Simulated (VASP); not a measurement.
# Si3B (Fm-3m) in VASP: notebook

Si3B is run at these levels: PBE; tasks: single point, relaxation of cell and atoms.

Everything below comes from runs of VASP 6.6.1. Logs are shortened: lines on timing, memory, paths and dates and some standing lists are left out, and cuts for length are marked.

### Step 1. The cell of the first run

It takes space group Fm-3m (No. 225, cubic). The conventional cell has a = 5.874 Å, b = 5.874 Å, c = 5.874 Å, α = 90.00°, β = 90.00°, γ = 90.00°. Within 3.4 Å of Si (site symmetry -43m) lie 10 Si at 2.54 to 2.94 Å and 4 B at 2.54 Å. Si (site symmetry m-3m) has 8 Si at 2.54 Å and 6 B at 2.94 Å within 3.4 Å. Within 3.4 Å of B (site symmetry m-3m) lie 14 Si at 2.54 to 2.94 Å.

### Step 2. Single point, PBE

INCAR reads:

```
SYSTEM = Si3B
PREC = Accurate
ENCUT = 520
EDIFF = 1E-7
ISMEAR = 0
SIGMA = 0.1
LREAL = .False.
LASPH = .True.
NELM = 80
ALGO = Normal
ISIF = 2
LWAVE = .False.
LCHARG = .False.
GGA = PE
NBANDS = 16
```

KPOINTS reads:

```
regular mesh
0
Gamma
  6 6 6
  0 0 0
```

POSCAR reads:

```
Si3B
1.0
    0.0000000000      2.9367657553      2.9367657553
    2.9367657553      0.0000000000      2.9367657553
    2.9367657553      2.9367657553      0.0000000000
Si B
3 1
Direct
    0.2500000000      0.2500000000      0.2500000000
    0.7500000000      0.7500000000      0.7500000000
    0.5000000000      0.5000000000      0.5000000000
    0.0000000000      0.0000000000      0.0000000000
```

Potentials or basis: VASP PAW PBE potentials, release 64 (Si, B).

The run is started by

```
$ cat potpaw_PBE.64/Si/POTCAR potpaw_PBE.64/B/POTCAR > POTCAR
$ mpirun -np 1 vasp_std > vasp.out
```

OUTCAR:

```text
SYSTEM = Si3B
   PREC = Accurate
   ENCUT = 520
   EDIFF = 1E-7
   ISMEAR = 0
   LREAL = .False.
   LASPH = .True.
   NELM = 80
   ISIF = 2
   GGA = PE

 ion  position               nearest neighbor table
   1  0.250  0.250  0.250-   3 2.54   4 2.54   4 2.54   4 2.54   4 2.54   3 2.54   3 2.54   3 2.54
                             2 2.94   2 2.94   2 2.94   2 2.94   2 2.94   2 2.94
   2  0.750  0.750  0.750-   3 2.54   4 2.54   3 2.54   3 2.54   3 2.54   4 2.54   4 2.54   4 2.54
                             1 2.94   1 2.94   1 2.94   1 2.94   1 2.94   1 2.94
   3  0.500  0.500  0.500-   1 2.54   2 2.54   1 2.54   1 2.54   1 2.54   2 2.54   2 2.54   2 2.54

   4  0.000  0.000  0.000-   1 2.54   2 2.54   2 2.54   2 2.54   2 2.54   1 2.54   1 2.54   1 2.54

  LATTYP: Found a face centered cubic cell.
 ALAT       =     5.8735315106

  Lattice vectors:

 A1 = (   0.0000000000,   2.9367657553,   2.9367657553)
 A2 = (   2.9367657553,   0.0000000000,   2.9367657553)
 A3 = (   2.9367657553,   2.9367657553,   0.0000000000)

Analysis of symmetry for initial positions (statically):
=====================================================================
 Subroutine PRICEL returns:
 Original cell was already a primitive cell.

 Routine SETGRP: Setting up the symmetry group for a
 face centered cubic supercell.

 Subroutine GETGRP returns: Found 48 space group operations
 (whereof 48 operations were pure point group operations)
 out of a pool of 48 trial point group operations.

The static configuration has the point symmetry O_h .

Analysis of symmetry for dynamics (positions and initial velocities):
=====================================================================
 Subroutine PRICEL returns:
 Original cell was already a primitive cell.

 Routine SETGRP: Setting up the symmetry group for a
 face centered cubic supercell.

 Subroutine GETGRP returns: Found 48 space group operations
 (whereof 48 operations were pure point group operations)
 out of a pool of 48 trial point group operations.

The dynamic configuration has the point symmetry O_h .

 Subroutine INISYM returns: Found 48 space group operations
 (whereof 48 operations are pure point group operations),
 and found     1 'primitive' translations

----------------------------------------------------------------------------------------

                                     Primitive cell

  volume of cell :      50.6568

  direct lattice vectors                    reciprocal lattice vectors
     0.000000000  2.936765755  2.936765755    -0.170255322  0.170255322  0.170255322
     2.936765755  0.000000000  2.936765755     0.170255322 -0.170255322  0.170255322
     2.936765755  2.936765755  0.000000000     0.170255322  0.170255322 -0.170255322

  length of vectors
     4.153213961  4.153213961  4.153213961     0.294890868  0.294890868  0.294890868

  position of ions in fractional coordinates (direct lattice)
     0.250000000  0.250000000  0.250000000
     0.750000000  0.750000000  0.750000000
     0.500000000  0.500000000  0.500000000
     0.000000000  0.000000000  0.000000000

  ion indices of the primitive-cell ions
   primitive index   ion index
                 1           1
                 2           2
                 3           3
                 4           4

----------------------------------------------------------------------------------------

 KPOINTS: regular mesh

Automatic generation of k-mesh.
 Grid dimensions read from file:
 generate k-points for:    6    6    6

 Generating k-lattice:

  Cartesian coordinates                     Fractional coordinates (reciprocal lattice)
    -0.028375887  0.028375887  0.028375887     0.166666667  0.000000000  0.000000000
     0.028375887 -0.028375887  0.028375887     0.000000000  0.166666667  0.000000000
     0.028375887  0.028375887 -0.028375887     0.000000000  0.000000000  0.166666667

  Length of vectors
     0.049148478  0.049148478  0.049148478

  Shift w.r.t. Gamma in fractional coordinates (k-lattice)
     0.000000000  0.000000000  0.000000000

 Subroutine IBZKPT returns following result:
 ===========================================

 Found     16 irreducible k-points:

 Following reciprocal coordinates:
            Coordinates               Weight
  0.000000  0.000000  0.000000      1.000000
  0.166667  0.000000  0.000000      8.000000
  0.333333  0.000000  0.000000      8.000000
  0.500000  0.000000  0.000000      4.000000
  0.166667  0.166667  0.000000      6.000000
  0.333333  0.166667  0.000000     24.000000
[... 8 lines left out ...]
 -0.333333  0.333333  0.166667     24.000000
 -0.333333  0.500000  0.166667     12.000000
   k-points           NKPTS =     16   k-points in BZ     NKDIM =     16   number of bands    NBANDS=     16
   number of dos      NEDOS =    301   number of ions     NIONS =      4
   total plane-waves  NPLWV =  32768
   dimension x,y,z NGX =    32 NGY =   32 NGZ =   32
   dimension x,y,z NGXF=    64 NGYF=   64 NGZF=   64
   ions per type =               3   1
   NGX,Y,Z   is equivalent  to a cutoff of  12.81, 12.81, 12.81 a.u.
   NGXF,Y,Z  is equivalent  to a cutoff of  25.62, 25.62, 25.62 a.u.
 SYSTEM =  Si3B
   PREC   = accura    normal or accurate (medium, high low for compatibility)
   ISTART =      0    job   : 0-new  1-cont  2-samecut
   ICHARG =      2    charge: 1-file 2-atom 10-const
   ISPIN  =      1    spin polarized calculation?
   LNONCOLLINEAR =      F non collinear calculations
   LSORBIT =      F    spin-orbit coupling
   LASPH  =      T    aspherical Exc in radial PAW
   ENCUT  =  520.0 eV  38.22 Ry    6.18 a.u.   7.72  7.72  7.72*2*pi/ulx,y,z
   NELM   =     80;   NELMIN=  2; NELMDL= -5     # of ELM steps
   EDIFF  = 0.1E-06   stopping-criterion for ELM
   LREAL  =      F    real-space projection
   EDIFFG = 0.1E-05   stopping-criterion for IOM
   NSW    =      0    number of steps for IOM
   IBRION =     -1    ionic relax: 0-MD 1-quasi-New 2-CG
   NFREE  =      0    steps in history (QN), initial steepest desc. (CG)
   ISIF   =      2    stress and relaxation
   ISYM   =      2    0-nonsym 1-usesym 2-fastsym
   POTIM  = 0.5000    time-step for ionic-motion
   TEBEG  =    0.0;   TEEND  =   0.0 temperature during run
   PSTRESS=    0.0 pullay stress
   NELECT =      15.0000    total number of electrons
   NUPDOWN=      -1.0000    fix difference up-down
   EMIN   =  10.00;   EMAX   =-10.00  energy-range for DOS
   EFERMI =   0.00;   METHOD = LEGACY
   ISMEAR =     0;   SIGMA  =   0.10  broadening in eV -4-tet -1-fermi 0-gaus
   EFERMI_NEDOS =   21; number of points for ismear=-14 and -15
   IALGO  =     38    algorithm
   IMIX   =      4    mixing-type and parameters
     AMIX     =   0.40;   BMIX     =  1.00
     AMIX_MAG =   1.60;   BMIX_MAG =  1.00
  volume/ion in A,a.u.               =      12.66        85.46
  Fermi-wavevector in a.u.,A,eV,Ry     =   1.091170  2.062013 16.199818  1.190653
  Thomas-Fermi vector in A             =   2.227410
   LORBIT       =      0    0 simple, 1 ext, 2 COOP (PROOUT), +10 PAW based schemes
   GGA     = PE    functional components
   LHFCALC =     F    Hartree Fock is set to
   AEXX    =    0.0000 exact exchange contribution
   IVDW    =     0    specifies the selected vdW correction
   LEPSILON=     F    determine dielectric tensor
   LRPA    =     F    only Hartree local field effects (RPA)
 non-spin polarized calculation
 Gauss-broadening in eV      SIGMA  =   0.10
  energy-cutoff  :      520.00
  volume of cell :       50.66
 maximum number of plane-waves:      1380
   NGX = 15   NGY = 15   NGZ = 15

 number of electron      15.0000001 magnetization

 Free energy of the ion-electron system (eV)
  ---------------------------------------------------
  ext. energy  EPLUGINS =         0.00000000
  ---------------------------------------------------
  free energy    TOTEN  =       -18.95994330 eV

  energy without entropy =      -18.94207720  energy(sigma->0) =      -18.95101025

 E-fermi :   9.5701     XC(G=0): -11.3475

 val. band max:        9.5238857127   @ k =  -0.3333   0.3333   0.1667
 cond. band min:       9.5756448485   @ k =   0.5000   0.1667   0.0000
 fundamental gap:      0.0517591358
 Fermi energy:         9.5701067301

 k-point     1 :       0.0000    0.0000    0.0000
  band No.  band energies     occupation
      1      -4.9516      2.00000
      2       6.9091      2.00000
      3       6.9091      2.00000
      4       6.9091      2.00000
      5       7.0115      2.00000
      6       7.1851      2.00000
[... 8 lines left out ...]
     15      12.9732      0.00000
     16      21.1583      0.00000

 k-point     2 :       0.1667    0.0000    0.0000
  band No.  band energies     occupation
      1      -4.6097      2.00000
      2       3.4832      2.00000
      3       6.0499      2.00000
      4       6.0499      2.00000
      5       6.1617      2.00000
      6       8.3618      2.00000
[... 8 lines left out ...]
     15      14.6992      0.00000
     16      19.2153      0.00000

 k-point     3 :       0.3333    0.0000    0.0000
  band No.  band energies     occupation
      1      -3.5899      2.00000
      2       0.4999      2.00000
      3       5.7093      2.00000
      4       5.7093      2.00000
      5       5.8339      2.00000
      6       6.9467      2.00000
[... 8 lines left out ...]
     15      16.9138      0.00000
     16      16.9138      0.00000

 k-point     4 :       0.5000    0.0000    0.0000
  band No.  band energies     occupation
      1      -2.1222      2.00000
      2      -1.6255      2.00000
      3       5.9556      2.00000
      4       5.9556      2.00000
      5       5.9879      2.00000
      6       6.0789      2.00000
[... 8 lines left out ...]
     15      18.0174      0.00000
     16      19.7373      0.00000
[... 172 lines left out ...]
 k-point    14 :       0.5000    0.3333    0.1667
  band No.  band energies     occupation
      1      -2.6863      2.00000
      2       1.2981      2.00000
      3       1.4405      2.00000
      4       2.7356      2.00000
      5       6.5696      2.00000
      6       6.6745      2.00000
[... 8 lines left out ...]
     15      17.3147      0.00000
     16      18.0417      0.00000

 k-point    15 :      -0.3333    0.3333    0.1667
  band No.  band energies     occupation
      1      -1.2015      2.00000
      2      -0.7701      2.00000
      3       1.5422      2.00000
      4       1.9100      2.00000
      5       6.9075      2.00000
      6       6.9308      2.00000
[... 8 lines left out ...]
     15      17.9193      0.00000
     16      18.5732      0.00000

 k-point    16 :      -0.3333    0.5000    0.1667
  band No.  band energies     occupation
      1      -0.5328      2.00000
      2      -0.3994      2.00000
      3       0.8421      2.00000
      4       1.1411      2.00000
      5       6.1515      2.00000
      6       6.2332      2.00000
[... 8 lines left out ...]
     15      17.5678      0.00000
     16      17.5952      0.00000

------------------------ aborting loop because EDIFF is reached ----------------------------------------

  FORCE on cell =-STRESS in cart. coord.  units (eV):
  Direction    XX          YY          ZZ          XY          YZ          ZX
  --------------------------------------------------------------------------------------
  -------------------------------------------------------------------------------------
  Total       -0.1327735     -0.1327735     -0.1327735      0.0000000     -0.0000000      0.0000000
  in kB       -4.1993689     -4.1993689     -4.1993689      0.0000000     -0.0000000      0.0000000
  external PRESSURE =      -4.1993689 kB  Pullay stress =       0.0000000 kB

 VOLUME and BASIS-vectors are now :
 -----------------------------------------------------------------------------
  energy-cutoff  :      520.00
  volume of cell :       50.66
      direct lattice vectors                 reciprocal lattice vectors
     0.000000000  2.936765755  2.936765755    -0.170255322  0.170255322  0.170255322
     2.936765755  0.000000000  2.936765755     0.170255322 -0.170255322  0.170255322
     2.936765755  2.936765755  0.000000000     0.170255322  0.170255322 -0.170255322

 POSITION                                       TOTAL-FORCE (eV/Angst)
 -----------------------------------------------------------------------------------
      1.46838      1.46838      1.46838         0.000000      0.000000      0.000000
      4.40515      4.40515      4.40515        -0.000000     -0.000000     -0.000000
      2.93677      2.93677      2.93677        -0.000000     -0.000000      0.000000
      0.00000      0.00000      0.00000        -0.000000      0.000000      0.000000
 -----------------------------------------------------------------------------------
    total drift:                                0.000000     -0.000000      0.000000

  FREE ENERGIE OF THE ION-ELECTRON SYSTEM (eV)
  ---------------------------------------------------
  free  energy   TOTEN  =       -18.9599433003 eV

  energy  without entropy=      -18.9420772027  energy(sigma->0) =      -18.95101025
```

Run time: 8.1 s. Hardware: 1 thread of AMD EPYC 9R45 (Zen 5), shared host; peak memory 0.14 GiB.

Results:

```
Free energy : -18.9599 eV
Pressure    : -0.4 GPa
```

Levels at points of the mesh, in eV from the Fermi level:
```tsv
k point	band 5	band 6	band 7	band 8	band 9	band 10
(0.00, 0.00, 0.00)	-2.56	-2.39	-2.38	-2.38	-2.38	-0.07
(0.50, 0.00, 0.00)	-3.58	-3.49	-3.49	-3.27	3.24	3.53
(0.50, 0.50, 0.00)	-6.42	-6.21	2.96	2.96	4.16	4.16
```

### Step 3. Single point, PBE

This run uses another cell than the first one, of 13.96 Å³/atom, 1.102 times its volume.

Changes to INCAR since step 2:

```diff
@@ -12,4 +12,6 @@
 LWAVE = .False.
-LCHARG = .False.
+LCHARG = .True.
 GGA = PE
+LELF = .True.
+LVHAR = .True.
 NBANDS = 16
```

KPOINTS reads:

```
Automatic mesh
0
Gamma
  6 6 6
  0 0 0
```

POSCAR reads:

```
Si3B
1.0
    0.0000000000      3.0336152400      3.0336152400
    3.0336152400      0.0000000000      3.0336152400
    3.0336152400      3.0336152400      0.0000000000
Si B
3 1
Direct
    0.2500000000      0.2500000000      0.2500000000
    0.7500000000      0.7500000000      0.7500000000
    0.5000000000      0.5000000000      0.5000000000
    0.0000000000      0.0000000000      0.0000000000
```

Potentials or basis: VASP PAW PBE potentials, release 64 (Si, B).

The run is started by

```
$ cat potpaw_PBE.64/Si/POTCAR potpaw_PBE.64/B/POTCAR > POTCAR
$ mpirun -np 1 vasp_std > vasp.out
```

Run time: 8.1 s. Hardware: 1 thread of AMD EPYC 9R45 (Zen 5), shared host; peak memory 0.14 GiB.

Results (log left out):

```yaml
Free_energy: -18.7902 eV
Pressure: -9.3 GPa
```

Levels at points of the mesh, in eV from the Fermi level:
| k point | band 4 | band 5 | band 6 | band 7 | band 8 | band 9 | band 10 | band 11 |
| --- | --- | --- | --- | --- | --- | --- | --- | --- |
| (0.00, 0.00, 0.00) | -2.26 | -2.26 | -2.26 | -2.07 | -2.07 | -2.07 | -0.02 | -0.02 |
| (0.50, 0.00, 0.00) | -3.38 | -3.25 | -3.25 | -3.04 | -3.04 | 2.84 | 3.12 | 3.49 |
| (0.50, 0.50, 0.00) | -5.94 | -5.89 | -5.89 | 2.86 | 2.86 | 3.88 | 3.88 | 4.20 |

### Step 4. Relaxation of cell and atoms, PBE

This run uses another cell than the first one, of 13.96 Å³/atom, 1.102 times its volume.

INCAR reads:

```
SYSTEM = Si3B
  PREC = Accurate
  ENCUT = 600
  EDIFF = 1E-6
  ISMEAR = 0
  SIGMA = 0.1
  LREAL = .False.
  LASPH = .True.
  NELM = 80
  ALGO = Normal
  ISIF = 3
  LWAVE = .False.
  LCHARG = .False.
  GGA = PE
  IBRION = 2
  NSW = 90
  EDIFFG = -0.04
```

KPOINTS reads:

```
regular mesh
0
Gamma
  6 6 6
  0 0 0
```

POSCAR is that of step 3.

The run is started by

```
$ cat potpaw_PBE.64/Si/POTCAR potpaw_PBE.64/B/POTCAR > POTCAR
$ mpirun -np 1 vasp_std > vasp.out
```

Run time: 18 s. Hardware: 1 thread of AMD EPYC 9R45 (Zen 5), shared host; peak memory 0.17 GiB.

Results (log left out):

| Property | Result |
| --- | --- |
| Free energy | -18.9606 eV |
| Relaxed volume | 12.62 Å³/atom |
| Relaxed cell | a = 4.148 Å, b = 4.148 Å, c = 4.148 Å, α = 60.00°, β = 60.00°, γ = 60.00° |
| Space group after relaxing (to 0.05 Å) | Fm-3m (No. 225) |
| Energy gained by relaxing | 42.6 meV/atom |
| Ionic steps | 3 |
| Pressure after relaxing | 0.0 GPa |

The path:
```tsv
step	energy change (eV)	largest force (eV/Å)	pressure (GPa)	volume (Å³)
1	0.0000	0.0000	-9.30	55.84
2	-0.1639	0.0000	2.25	49.54
3	-0.1704	0.0000	0.03	50.46
```

Final structure:
```
Si B
1.0
     0.00000    2.93305    2.93305
     2.93305    0.00000    2.93305
     2.93305    2.93305    0.00000
Si B
3 1
Cartesian
  1.4665 1.4665 1.4665
  4.3996 4.3996 4.3996
  2.9330 2.9330 2.9330
  0.0000 0.0000 0.0000
```

Levels at points of the mesh, in eV from the Fermi level:
| k point | band 3 | band 4 | band 5 | band 6 | band 7 | band 8 | band 9 | band 10 | band 11 |
| --- | --- | --- | --- | --- | --- | --- | --- | --- | --- |
| (0.00, 0.00, 0.00) | -2.68 | -2.68 | -2.55 | -2.39 | -2.39 | -2.39 | -2.37 | -0.07 | -0.07 |
| (0.50, 0.00, 0.00) | -3.63 | -3.63 | -3.58 | -3.51 | -3.51 | -3.27 | 3.26 | 3.52 | 3.52 |
| (0.50, 0.50, 0.00) | -6.52 | -6.52 | -6.43 | -6.22 | 2.96 | 2.96 | 4.17 | 4.17 | 4.60 |

Caveat: the bands computed are all filled at some k points, so no gap is given.

### Step 5. The runs side by side

```csv
task,cell,cutoff (eV),gap on the mesh (eV),pressure (GPa)
single point,"a = 4.153 Å, angles 60.0°, 4 atoms",520,none,-0.4
single point,"a = 4.290 Å, angles 60.0°, 4 atoms",520,none,-9.3
relaxation of cell and atoms,"relaxed from a = 4.290 Å, angles 60.0°, 4 atoms",600,-,0.0
```

Alike in all rows: level PBE; potentials or basis VASP PAW PBE potentials, release 64 (Si, B); no spin polarisation; k mesh 6 × 6 × 6; smearing gaussian 0.1 eV.

Caveats: the bands computed are all filled at some k points, so no gap is given (some runs).

Absolute energies hang on the potentials; compare differences alone.

Follow-up:

There is a warning in the output of one of the VASP runs behind these results (Si3B, PBE, 6×6×6 mesh):

```
Your highest band is occupied at some k-points! Unless you are
performing a calculation for an insulator or semiconductor, without
unoccupied bands, you have included TOO FEW BANDS!! Please increase
the parameter NBANDS in file INCAR to ensure that the highest band
is unoccupied at all k-points. It is always recommended to include
a few unoccupied bands to accelerate the convergence of
molecular-dynamics runs (even for insulators or semiconductors),
since the presence of unoccupied bands improves wavefunction
prediction and helps to suppress 'band-crossings'.
```

With 11 bands the highest one wasn't always empty. A run without an empty band can't tell whether further states should be occupied, and if they should, its results are off.

So the calculation was run again with this line in the INCAR, all else as before:

```
NBANDS = 17
```

The warning no longer appears.

|  | first run | second run |
| --- | --- | --- |
| energy per atom, σ → 0 (eV) | -4.7380 | -4.7381 |
| relaxed volume per atom (Å³) | 12.62 | 12.62 |
| relaxed length of the first cell vector (Å) | 4.148 | 4.148 |

Here the values hardly move, which could only be known by checking.

Both runs used VASP 6.6.1, the later one in a build with local bug fixes. The second took 24 s on one core of an Intel Xeon 6975P-C, on a shared host.
